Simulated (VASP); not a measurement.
# SiNi (Pnma) in VASP: single point with PBE

Aim: the single point of SiNi with PBE.

All numbers are computed with VASP 6.6.1; they aren't measurements. Logs are shortened: lines on timing, memory, paths and dates and some standing lists are left out, and cuts for length are marked.

### Step 1. The cell of the first run

The structure is orthorhombic, space group Pnma (No. 62). The conventional cell has a = 5.221 Å, b = 3.527 Å, c = 6.021 Å, α = 90.00°, β = 90.00°, γ = 90.00°. Si (site symmetry m) has 6 Ni at 2.40 to 2.51 Å and 2 Si at 2.70 Å within 3.2 Å. Ni (site symmetry m) has 6 Si at 2.40 to 2.51 Å and 4 Ni at 2.70 to 2.91 Å within 3.2 Å.

### Step 2. Single point, PBE

The input, INCAR:

```
SYSTEM = SiNi
PREC = Accurate ; ENCUT = 600
EDIFF = 1E-6 ; ISMEAR = -1
SIGMA = 1.0 ; LREAL = .False.
LASPH = .True. ; NELM = 120
ALGO = Normal ; ISIF = 2
LWAVE = .False. ; LCHARG = .True.
GGA = PE ; LELF = .True.
LVHAR = .True. ; NBANDS = 70
GGA_COMPAT = .False.
```

The input, KPOINTS:

```
regular mesh
0
Gamma
  4 4 4
  0 0 0
```

The input, POSCAR:

```
SiNi
1.0
    0.0000000000      3.5273132558      6.0207444918
    5.2208383352      0.0000000000      6.0207444918
    5.2208383352      3.5273132558      0.0000000000
Si Ni
8 8
Direct
    0.2505161359      0.3268445461      0.4994838641
    0.7505161359      0.8268445461      0.9994838641
    0.2494838641      0.1731554539      0.0005161359
    0.7494838641      0.6731554539      0.5005161359
    0.1731554539      0.7494838641      0.5768445461
    0.6731554539      0.2494838641      0.0768445461
    0.3268445461      0.7505161359      0.9231554539
    0.8268445461      0.2505161359      0.4231554539
    0.2149586059      0.4771184259      0.0350413941
    0.7149586059      0.9771184259      0.5350413941
    0.2850413941      0.0228815741      0.4649586059
    0.7850413941      0.5228815741      0.9649586059
    0.0228815741      0.7850413941      0.2271184259
    0.5228815741      0.2850413941      0.7271184259
    0.4771184259      0.7149586059      0.2728815741
    0.9771184259      0.2149586059      0.7728815741
```

Potentials or basis: VASP PAW PBE potentials, release 64 (Si, Ni).

Launch:

```bash
> cat potpaw_PBE.64/Si/POTCAR potpaw_PBE.64/Ni/POTCAR > POTCAR
> mpirun -np 1 vasp_std > vasp.out
```

OUTCAR:

```text
SYSTEM = SiNi
   PREC = Accurate
   ENCUT = 600
   EDIFF = 1E-6
   ISMEAR = -1
   LREAL = .False.
   LASPH = .True.
   NELM = 120
   ISIF = 2
   GGA = PE

 ion  position               nearest neighbor table
   1  0.251  0.327  0.499-  11 2.40  13 2.45  14 2.45  16 2.47   9 2.51  10 2.51   3 2.70   4 2.70

   2  0.751  0.827  0.999-  12 2.40  13 2.45  14 2.45  15 2.47   9 2.51  10 2.51   4 2.70   3 2.70

   3  0.249  0.173  0.001-   9 2.40  15 2.45  16 2.45  14 2.47  12 2.51  11 2.51   2 2.70   1 2.70

   4  0.749  0.673  0.501-  10 2.40  15 2.45  16 2.45  13 2.47  12 2.51  11 2.51   1 2.70   2 2.70

   5  0.173  0.749  0.577-  15 2.40  10 2.45   9 2.45  11 2.47  14 2.51  13 2.51   8 2.70   7 2.70

   6  0.673  0.249  0.077-  16 2.40  10 2.45   9 2.45  12 2.47  14 2.51  13 2.51   7 2.70   8 2.70

   7  0.327  0.751  0.923-  13 2.40  12 2.45  11 2.45   9 2.47  15 2.51  16 2.51   5 2.70   6 2.70

   8  0.827  0.251  0.423-  14 2.40  12 2.45  11 2.45  10 2.47  15 2.51  16 2.51   6 2.70   5 2.70

   9  0.215  0.477  0.035-   3 2.40   5 2.45   6 2.45   7 2.47   1 2.51   2 2.51  13 2.70  14 2.70
                            11 2.91  12 2.91
  10  0.715  0.977  0.535-   4 2.40   5 2.45   6 2.45   8 2.47   1 2.51   2 2.51  13 2.70  14 2.70
                            11 2.91  12 2.91
  11  0.285  0.023  0.465-   1 2.40   7 2.45   8 2.45   5 2.47   4 2.51   3 2.51  15 2.70  16 2.70
                             9 2.91  10 2.91
  12  0.785  0.523  0.965-   2 2.40   7 2.45   8 2.45   6 2.47   4 2.51   3 2.51  15 2.70  16 2.70
                             9 2.91  10 2.91
  13  0.023  0.785  0.227-   7 2.40   2 2.45   1 2.45   4 2.47   6 2.51   5 2.51   9 2.70  10 2.70
                            15 2.91  16 2.91
  14  0.523  0.285  0.727-   8 2.40   2 2.45   1 2.45   3 2.47   6 2.51   5 2.51   9 2.70  10 2.70
                            15 2.91  16 2.91
  15  0.477  0.715  0.273-   5 2.40   4 2.45   3 2.45   2 2.47   7 2.51   8 2.51  11 2.70  12 2.70
                            13 2.91  14 2.91
  16  0.977  0.215  0.773-   6 2.40   4 2.45   3 2.45   1 2.47   7 2.51   8 2.51  11 2.70  12 2.70
                            13 2.91  14 2.91

  LATTYP: Found a face centered orthorhombic cell.
 ALAT       =     7.0546265116
 B/A-ratio  =     1.4801175729
 C/A-ratio  =     1.7068924859

  Lattice vectors:

 A1 = (   5.2208383352,   0.0000000000,  -6.0207444918)
 A2 = (   0.0000000000,   3.5273132558,  -6.0207444918)
 A3 = (   5.2208383352,   3.5273132558,   0.0000000000)

Analysis of symmetry for initial positions (statically):
=====================================================================
 Subroutine PRICEL returns following result:

  LATTYP: Found a simple orthorhombic cell.
 ALAT       =     3.5273132558
 B/A-ratio  =     1.4801175729
 C/A-ratio  =     1.7068924859

  Lattice vectors:

 A1 = (   0.0000000000,  -3.5273132558,   0.0000000000)
 A2 = (   5.2208383352,   0.0000000000,   0.0000000000)
 A3 = (   0.0000000000,   0.0000000000,   6.0207444918)

   2 primitive cells build up your supercell.

 Routine SETGRP: Setting up the symmetry group for a
 face centered orthorhombic supercell.

 Subroutine GETGRP returns: Found  8 space group operations
 (whereof  2 operations were pure point group operations)
 out of a pool of  8 trial point group operations.

The static configuration has the point symmetry S_2 .
 The point group associated with its full space group is D_2h.

Analysis of symmetry for dynamics (positions and initial velocities):
=====================================================================
 Subroutine PRICEL returns following result:

  LATTYP: Found a simple orthorhombic cell.
 ALAT       =     3.5273132558
 B/A-ratio  =     1.4801175729
 C/A-ratio  =     1.7068924859

  Lattice vectors:

 A1 = (   0.0000000000,  -3.5273132558,   0.0000000000)
 A2 = (   5.2208383352,   0.0000000000,   0.0000000000)
 A3 = (   0.0000000000,   0.0000000000,   6.0207444918)

   2 primitive cells build up your supercell.

 Routine SETGRP: Setting up the symmetry group for a
 face centered orthorhombic supercell.

 Subroutine GETGRP returns: Found  8 space group operations
 (whereof  2 operations were pure point group operations)
 out of a pool of  8 trial point group operations.

The dynamic configuration has the point symmetry S_2 .
 The point group associated with its full space group is D_2h.

 Subroutine INISYM returns: Found  8 space group operations
 (whereof  2 operations are pure point group operations),
 and found     2 'primitive' translations

----------------------------------------------------------------------------------------

                                     Primitive cell

  volume of cell :     110.8752

  direct lattice vectors                    reciprocal lattice vectors
     0.000000000 -3.527313256  0.000000000     0.000000000 -0.283501897  0.000000000
     5.220838335  0.000000000  0.000000000     0.191540120  0.000000000  0.000000000
     0.000000000  0.000000000  6.020744492     0.000000000  0.000000000  0.166092416

  length of vectors
     3.527313256  5.220838335  6.020744492     0.283501897  0.191540120  0.166092416

  position of ions in fractional coordinates (direct lattice)
     0.250000000  0.826328410  0.577360682
     0.750000000  0.173671590  0.422639318
     0.250000000  0.326328410  0.922639318
     0.750000000  0.673671590  0.077360682
     0.750000000  0.512159820  0.692077032
     0.250000000  0.487840180  0.307922968
     0.750000000  0.012159820  0.807922968
     0.250000000  0.987840180  0.192077032

  ion indices of the primitive-cell ions
   primitive index   ion index
                 1           1
                 2           3
                 3           5
                 4           8
                 5           9
                 6          11
                 7          14
                 8          16

----------------------------------------------------------------------------------------

 KPOINTS: regular mesh

Automatic generation of k-mesh.
 Grid dimensions read from file:
 generate k-points for:    4    4    4

 Generating k-lattice:

  Cartesian coordinates                     Fractional coordinates (reciprocal lattice)
    -0.023942515  0.035437737  0.020761552     0.250000000  0.000000000  0.000000000
     0.023942515 -0.035437737  0.020761552     0.000000000  0.250000000  0.000000000
     0.023942515  0.035437737 -0.020761552     0.000000000  0.000000000  0.250000000

  Length of vectors
     0.047540712  0.047540712  0.047540712

  Shift w.r.t. Gamma in fractional coordinates (k-lattice)
     0.000000000  0.000000000  0.000000000

 Subroutine IBZKPT returns following result:
 ===========================================

 Found     18 irreducible k-points:

 Following reciprocal coordinates:
            Coordinates               Weight
  0.000000  0.000000  0.000000      1.000000
  0.250000  0.000000  0.000000      8.000000
  0.500000  0.000000  0.000000      4.000000
  0.250000  0.250000  0.000000      2.000000
  0.500000  0.250000  0.000000      8.000000
 -0.250000  0.250000 -0.000000      4.000000
[... 10 lines left out ...]
 -0.250000  0.250000  0.500000      2.000000
  0.000000  0.500000  0.500000      1.000000
   k-points           NKPTS =     18   k-points in BZ     NKDIM =     18   number of bands    NBANDS=     70
   number of dos      NEDOS =    301   number of ions     NIONS =     16
   total plane-waves  NPLWV = 179200
   dimension x,y,z NGX =    56 NGY =   64 NGZ =   50
   dimension x,y,z NGXF=   112 NGYF=  128 NGZF=  100
   ions per type =               8   8
   NGX,Y,Z   is equivalent  to a cutoff of  13.34, 13.35, 13.19 a.u.
   NGXF,Y,Z  is equivalent  to a cutoff of  26.68, 26.70, 26.39 a.u.
 SYSTEM =  SiNi
   PREC   = accura    normal or accurate (medium, high low for compatibility)
   ISTART =      0    job   : 0-new  1-cont  2-samecut
   ICHARG =      2    charge: 1-file 2-atom 10-const
   ISPIN  =      1    spin polarized calculation?
   LNONCOLLINEAR =      F non collinear calculations
   LSORBIT =      F    spin-orbit coupling
   LASPH  =      T    aspherical Exc in radial PAW
   ENCUT  =  600.0 eV  44.10 Ry    6.64 a.u.  13.94 15.92 12.58*2*pi/ulx,y,z
   NELM   =    120;   NELMIN=  2; NELMDL= -5     # of ELM steps
   EDIFF  = 0.1E-05   stopping-criterion for ELM
   LREAL  =      F    real-space projection
   EDIFFG = 0.1E-04   stopping-criterion for IOM
   NSW    =      0    number of steps for IOM
   IBRION =     -1    ionic relax: 0-MD 1-quasi-New 2-CG
   NFREE  =      0    steps in history (QN), initial steepest desc. (CG)
   ISIF   =      2    stress and relaxation
   ISYM   =      2    0-nonsym 1-usesym 2-fastsym
   POTIM  = 0.5000    time-step for ionic-motion
   TEBEG  =    0.0;   TEEND  =   0.0 temperature during run
   PSTRESS=    0.0 pullay stress
   NELECT =     112.0000    total number of electrons
   NUPDOWN=      -1.0000    fix difference up-down
   EMIN   =  10.00;   EMAX   =-10.00  energy-range for DOS
   EFERMI =   0.00;   METHOD = LEGACY
   ISMEAR =    -1;   SIGMA  =   1.00  broadening in eV -4-tet -1-fermi 0-gaus
   EFERMI_NEDOS =   21; number of points for ismear=-14 and -15
   IALGO  =     38    algorithm
   IMIX   =      4    mixing-type and parameters
     AMIX     =   0.40;   BMIX     =  1.00
     AMIX_MAG =   1.60;   BMIX_MAG =  1.00
  volume/ion in A,a.u.               =      13.86        93.53
  Fermi-wavevector in a.u.,A,eV,Ry     =   1.303745  2.463721 23.126520  1.699751
  Thomas-Fermi vector in A             =   2.434727
   LORBIT       =      0    0 simple, 1 ext, 2 COOP (PROOUT), +10 PAW based schemes
   GGA     = PE    functional components
   LHFCALC =     F    Hartree Fock is set to
   AEXX    =    0.0000 exact exchange contribution
   IVDW    =     0    specifies the selected vdW correction
   LEPSILON=     F    determine dielectric tensor
   LRPA    =     F    only Hartree local field effects (RPA)
 non-spin polarized calculation
  energy-cutoff  :      600.00
  volume of cell :      221.75
 maximum number of plane-waves:      7424
   NGX = 27   NGY = 31   NGZ = 25

 number of electron     112.0000004 magnetization

 Free energy of the ion-electron system (eV)
  ---------------------------------------------------
  ext. energy  EPLUGINS =         0.00000000
  ---------------------------------------------------
  free energy    TOTEN  =      -108.43295338 eV

  energy without entropy =      -76.62164540  energy(sigma->0) =      -92.52729939

 E-fermi :   8.8562     XC(G=0): -11.5657

 val. band max:        8.8397372557   @ k =   0.5000   0.0000   0.2500
 cond. band min:       8.8802280351   @ k =   0.5000   0.2500   0.2500
 fundamental gap:      0.0404907794
 Fermi energy:         8.8562015020

 k-point     1 :       0.0000    0.0000    0.0000
  band No.  band energies     occupation
      1      -3.3065      1.99999
      2      -0.5663      1.99984
      3       0.5765      1.99949
      4       0.5765      1.99949
      5       0.5765      1.99949
      6       0.5765      1.99949
[... 60 lines left out ...]
     67      11.5701      0.12432
     68      11.9911      0.08338

 k-point     2 :       0.2500    0.0000    0.0000
  band No.  band energies     occupation
      1      -2.9875      1.99999
      2      -0.7041      1.99986
      3      -0.6778      1.99986
      4      -0.2175      1.99977
      5       1.0019      1.99922
      6       1.0686      1.99917
[... 60 lines left out ...]
     67      12.0096      0.08191
     68      12.3265      0.06034

 k-point     3 :       0.5000    0.0000    0.0000
  band No.  band energies     occupation
      1      -2.0620      1.99996
      2      -2.0620      1.99996
      3      -0.6747      1.99985
      4      -0.6747      1.99985
      5       0.9222      1.99928
      6       0.9222      1.99928
[... 1054 lines left out ...]
     67      11.9749      0.08469
     68      11.9749      0.08469

 k-point    18 :       0.0000    0.5000    0.5000
  band No.  band energies     occupation
      1      -2.1029      1.99997
      2      -2.1029      1.99997
      3       0.1658      1.99966
      4       0.1658      1.99966
      5       0.2871      1.99962
      6       0.2871      1.99962
[... 60 lines left out ...]
     67      12.3469      0.05916
     68      12.3469      0.05916
 [bands above 68 left out]

------------------------ aborting loop because EDIFF is reached ----------------------------------------

  FORCE on cell =-STRESS in cart. coord.  units (eV):
  Direction    XX          YY          ZZ          XY          YZ          ZX
  --------------------------------------------------------------------------------------
  -------------------------------------------------------------------------------------
  Total       -0.4745558     -0.5000289     -0.2414772      0.0000000      0.0000000      0.0000000
  in kB       -3.4287306     -3.6127773     -1.7447057      0.0000000      0.0000000      0.0000000
  external PRESSURE =      -2.9287378 kB  Pullay stress =       0.0000000 kB

 VOLUME and BASIS-vectors are now :
 -----------------------------------------------------------------------------
  energy-cutoff  :      600.00
  volume of cell :      221.75
      direct lattice vectors                 reciprocal lattice vectors
     0.000000000  3.527313256  6.020744492    -0.095770060  0.141750949  0.083046208
     5.220838335  0.000000000  6.020744492     0.095770060 -0.141750949  0.083046208
     5.220838335  3.527313256  0.000000000     0.095770060  0.141750949 -0.083046208

 POSITION                                       TOTAL-FORCE (eV/Angst)
 -----------------------------------------------------------------------------------
      4.31413      2.64548      3.47614         0.011099      0.000000     -0.006547
      9.53497      6.17280      9.49689         0.011099      0.000000     -0.006547
      0.90671      0.88183      2.54460        -0.011099      0.000000      0.006547
      6.12755      4.40914      8.56535        -0.011099      0.000000      0.006547
      6.92455      2.64548      5.55498         0.011099      0.000000      0.006547
      1.70371      2.64548      5.55498         0.011099      0.000000      0.006547
[... 8 lines left out ...]
      5.15735      2.64548      7.17719        -0.001537      0.000000      0.003610
      5.15735      6.17280      7.17719        -0.001537      0.000000      0.003610
 -----------------------------------------------------------------------------------
    total drift:                                0.000000      0.000000     -0.000000

  FREE ENERGIE OF THE ION-ELECTRON SYSTEM (eV)
  ---------------------------------------------------
  free  energy   TOTEN  =      -108.4329533830 eV

  energy  without entropy=      -76.6216453999  energy(sigma->0) =      -92.52729939
```

Run time: 27 min. Hardware: 1 thread of Oxide Virtual Turin-like, shared host; peak memory 0.52 GiB.

What came out:

- Free energy: -108.4330 eV
- Pressure: -0.3 GPa
- Largest force: 0.013 eV/Å
- Band gap on the k mesh: zero (bands 56 and 57 overlap by 0.43 eV)

Forces on the atoms (eV/Å):
```
Si   0.011  0.000 -0.007
Si   0.011  0.000 -0.007
Si  -0.011  0.000  0.007
Si  -0.011  0.000  0.007
Si   0.011  0.000  0.007
Si   0.011  0.000  0.007
Si  -0.011  0.000 -0.007
Si  -0.011  0.000 -0.007
Ni   0.002  0.000  0.004
Ni   0.002  0.000  0.004
Ni  -0.002  0.000 -0.004
Ni  -0.002  0.000 -0.004
Ni   0.002  0.000 -0.004
Ni   0.002  0.000 -0.004
Ni  -0.002  0.000  0.004
Ni  -0.002  0.000  0.004
```

Stress tensor (GPa, compression positive):
```
-0.34  0.00  0.00
 0.00 -0.36  0.00
 0.00  0.00 -0.17
```

Levels at points of the mesh, in eV from the Fermi level:
| k point | band 55 | band 56 | band 57 | band 58 | band 59 | band 60 |
| --- | --- | --- | --- | --- | --- | --- |
| (0.00, 0.00, 0.00) | -1.29 | -1.29 | 0.17 | 0.35 | 1.59 | 1.59 |
| (0.50, 0.00, 0.00) | -0.76 | -0.76 | -0.25 | -0.25 | -0.06 | -0.06 |
| (0.50, 0.50, 0.00) | -0.92 | -0.92 | -0.38 | -0.38 | -0.38 | -0.38 |
| (0.50, 0.00, 0.50) | -1.22 | -1.22 | 0.34 | 0.34 | 1.20 | 1.20 |
| (0.00, 0.50, 0.50) | -0.35 | -0.35 | 0.42 | 0.42 | 0.66 | 0.66 |

Caveat: the highest band isn't always empty, so the run may have too few bands; so wide a smearing shifts energies and pressures.

The gap in the log of VASP goes by the Fermi energy; the results here count the filled bands.

Follow-up:

The output of the VASP run above holds a warning:

```
Your highest band is occupied at some k-points! Unless you are
performing a calculation for an insulator or semiconductor, without
unoccupied bands, you have included TOO FEW BANDS!! Please increase
the parameter NBANDS in file INCAR to ensure that the highest band
is unoccupied at all k-points. It is always recommended to include
a few unoccupied bands to accelerate the convergence of
molecular-dynamics runs (even for insulators or semiconductors),
since the presence of unoccupied bands improves wavefunction
prediction and helps to suppress 'band-crossings'.
```

With 70 bands the highest one wasn't always empty. A run without an empty band can't tell whether further states should be occupied, and if they should, its results are off.

The run was repeated with this line in the INCAR, and nothing else changed:

```
NBANDS = 98
```

The warning no longer appears.

|  | first run | second run |
| --- | --- | --- |
| energy per atom, σ → 0 (eV) | -5.7830 | -5.7645 |
| pressure (GPa) | -0.29 | 0.10 |
| largest force on an atom (eV/Å) | 0.013 | 0.011 |

With the change the energy per atom rises by 0.0185 eV and the pressure rises by 0.39 GPa. As far as this setting goes, the second run's values are the better ones. The other settings and the input cell are as before, and weren't tested.

Both runs used VASP 6.6.1, the later one in a build with local bug fixes that don't change this comparison. The second took 13 min on one core of an Intel Xeon Platinum 8375C, on a shared host.
